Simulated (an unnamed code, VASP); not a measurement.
## One calculation of Nd, two programs

INCAR

```
SYSTEM = Nd
  ALGO = Normal
  EDIFF = 1E-7
  EDIFFG = -0.005
  ENCUT = 600
  GGA = PS
  GGA_COMPAT = .FALSE.
  IBRION = 2
  ISIF = 3
  ISMEAR = 1
  LASPH = .TRUE.
  LCHARG = .FALSE.
  LMAXMIX = 6
  LREAL = .FALSE.
  LWAVE = .FALSE.
  NELM = 200
  NELMIN = 4
  NSW = 60
  PREC = Accurate
  SIGMA = 0.1
```

File KPOINTS:

```
k-points
0
G
  17 17 9
  0 0 0
```

POSCAR

```
Nd
1.0
    3.6600000000      0.0000000000      0.0000000000
   -1.8300000000      3.1696529780      0.0000000000
    0.0000000000      0.0000000000      5.9072400000
Nd
2
Direct
    0.0000000000      0.0000000000      0.0000000000
    0.3333333333      0.6666666667      0.5000000000
```

Input for the unnamed code:

```yaml
crystal:
  lattice:
    - [3.66, 0.0, 0.0]
    - [-1.83, 3.169652978, 0.0]
    - [0.0, 0.0, 5.90724]
  atoms:
    - { symbol: Nd, position: [0.0, 0.0, 0.0] }
    - { symbol: Nd, position: [0.3333333333, 0.6666666667, 0.5] }
kpoints:
  mp_grid: { grid: [17, 17, 9] }
scf:
  occupations: { method: cold, width: 0.1 }
hamiltonian:
  xc: pbesol
  pseudopotentials: { kind: paw, paw: { folder: soft_1 } }
output:
  forces: true
  stress: true
  populations: false
relax:
  f_tol: 0.005
  max_steps: 40
  cell: {}
```

Alike in both runs: task relaxation of cell and atoms; functional PBEsol; k mesh 17 × 17 × 9; no spin polarisation.

|  | VASP | unnamed code |
| --- | --- | --- |
| version | VASP 6.6.1 | unnamed code |
| potentials or method | VASP PAW PBE potentials, release 64 (Nd) | plane-wave PAW, scalar-relativistic |
| plane-wave cutoff (eV) | 600 | 420 |
| occupations | methfessel-paxton of order 1, width 0.1 eV | cold, width 0.1 eV |
| valence electrons in the cell | 28 | 28 |

The unnamed code gave:

```
relaxed volume (Å³/atom)                                        : 19.04
relaxed length of the cell vector where the two differ most in proportion (Å) : 2.716
```

Question: Estimate VASP's values.

Answer: Relaxed volume (Å³/atom): 19.09; relaxed length of the cell vector where the two differ most in proportion (Å): 2.721.

VASP's potentials were made for PBE, not for PBEsol, and the unnamed code warns of the same on its side.

Neither program's run includes spin-orbit coupling. Noted on VASP's run: the volume moved by over 15 %.

Run times:

|  | unnamed code | VASP |
| --- | --- | --- |
| wall time | 67 s | not given |
| run on | 4 threads | 1 core |
| processor | Intel Xeon at 2.7 GHz | Intel Xeon 6975P-C (Granite Rapids) |
| launch command | `dft run input.yaml --threads 4 --pin off --max-ram 10240MiB --backend cpu --events-out ev --progress --plain --runs-dir out` | `mpirun -np 1 vasp_std > vasp.out` |

Each run was timed once on a host shared with other jobs, which can slow it. The unnamed code's time covers its whole relaxation, of 14 steps. The unnamed code was a development build.

A second look at the settings:

There is a warning in the output of the VASP run above:

```
Your highest band is occupied at some k-points! Unless you are
performing a calculation for an insulator or semiconductor, without
unoccupied bands, you have included TOO FEW BANDS!! Please increase
the parameter NBANDS in file INCAR to ensure that the highest band
is unoccupied at all k-points. It is always recommended to include
a few unoccupied bands to accelerate the convergence of
molecular-dynamics runs (even for insulators or semiconductors),
since the presence of unoccupied bands improves wavefunction
prediction and helps to suppress 'band-crossings'.
```

With 18 bands the highest one wasn't always empty. A run without an empty band can't tell whether further states should be occupied, and if they should, its results are off.

So the calculation was run again with this line in the INCAR, all else as before:

```
NBANDS = 26
```

The warning no longer appears.

|  | first run | second run |
| --- | --- | --- |
| relaxed volume per atom (Å³) | 19.09 | 19.11 |
| relaxed length of the first cell vector (Å) | 2.721 | 2.721 |

Here the values hardly move, which could only be known by checking.

Both runs used VASP 6.6.1, the later one in a build with local bug fixes.
